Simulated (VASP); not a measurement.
Runs of VASP 6.6.1 on Be2Al5. It takes space group P4/mmm (No. 123, tetragonal). Conventional cell: a = 6.411 Å, b = 6.411 Å, c = 2.688 Å, α = 90.00°, β = 90.00°, γ = 90.00°. Be (site symmetry mmm) is surrounded by 8 Al at 2.66 Å and 2 Be at 2.69 Å. Around Al (site symmetry m2m) lie 5 Al at 2.64 to 2.69 Å and 4 Be at 2.66 Å. Al (site symmetry 4/mmm) is surrounded by 6 Al at 2.64 to 2.69 Å. The cell comes from a database or a generator and needn't be the stable form of this composition.

| level | potentials or basis | pressure (GPa) | V0 (Å³/atom) | largest force (eV/Å) |
| --- | --- | --- | --- | --- |
| RPBE | VASP PAW PBE potentials, recommended | 0.1 | 16.07 | - |
| LDA | VASP PAW LDA potentials, recommended | 0.0 | (b) | - |
| PBEsol | VASP PAW PBE potentials, recommended | 0.0 | 15.55 | 0.01 |
| PBE | VASP PAW PBE potentials, recommended | 0.0 | (a) | 0.01 |
| AM05 | VASP PAW PBE potentials, recommended | 0.0 | 15.46 | - |

Alike in all rows: task relaxation of cell and atoms; no spin polarisation; cell relaxed; k mesh 3 × 3 × 7; cutoff (eV) 600; smearing fermi-dirac 0.05 eV.

Question: Fill in the values left out.

Answer: (a) 15.81; (b) 15.17.

Caveats: the PAW data sets were made with another functional, which shifts forces and pressure a little (some runs).

Wall times with 7 atoms in the input: LDA cell relaxation, 34 s; RPBE cell relaxation, 39 s; PBEsol cell relaxation, 52 s; AM05 cell relaxation, 53 s; PBE cell relaxation, 58 s. They ran on one MPI rank of Intel Xeon 6975P-C (Granite Rapids). Launch command: `mpirun -np 1 vasp_std > vasp.out`. This isn't a like-for-like benchmark. The hosts were shared, so the times are rough.

A second look at the settings:

There is a warning in the output of the VASP runs behind these results:

```
Your highest band is occupied at some k-points! Unless you are
performing a calculation for an insulator or semiconductor, without
unoccupied bands, you have included TOO FEW BANDS!! Please increase
the parameter NBANDS in file INCAR to ensure that the highest band
is unoccupied at all k-points. It is always recommended to include
a few unoccupied bands to accelerate the convergence of
molecular-dynamics runs (even for insulators or semiconductors),
since the presence of unoccupied bands improves wavefunction
prediction and helps to suppress 'band-crossings'.
```

With so few bands the highest one wasn't always empty. A run without an empty band can't tell whether further states should be occupied, and if they should, its results are off.

Each run in the table below was done again with the change shown and all else as before. The warning no longer appears.

| run | change | quantity | first run | second run |
| --- | --- | --- | --- | --- |
| Be2Al5, AM05, 3×3×7 mesh | NBANDS default → 19 | relaxed volume per atom (Å³) | 15.46 | 15.46 |
| Be2Al5, PBE, 3×3×7 mesh | NBANDS default → 19 | relaxed volume per atom (Å³) | 15.81 | 15.81 |
| Be2Al5, PBEsol, 3×3×7 mesh | NBANDS default → 19 | relaxed volume per atom (Å³) | 15.55 | 15.55 |
| Be2Al5, RPBE, 3×3×7 mesh | NBANDS default → 19 | relaxed volume per atom (Å³) | 16.07 | 16.07 |
| Be2Al5, LDA, 3×3×7 mesh | NBANDS default → 19 | relaxed volume per atom (Å³) | 15.17 | 15.17 |

The values in the table hardly move, which could only be known by checking.

All runs used VASP 6.6.1, the later ones in a build with local bug fixes. The second runs took 46 s to 113 s each on one core of an Intel Xeon, on a shared host.
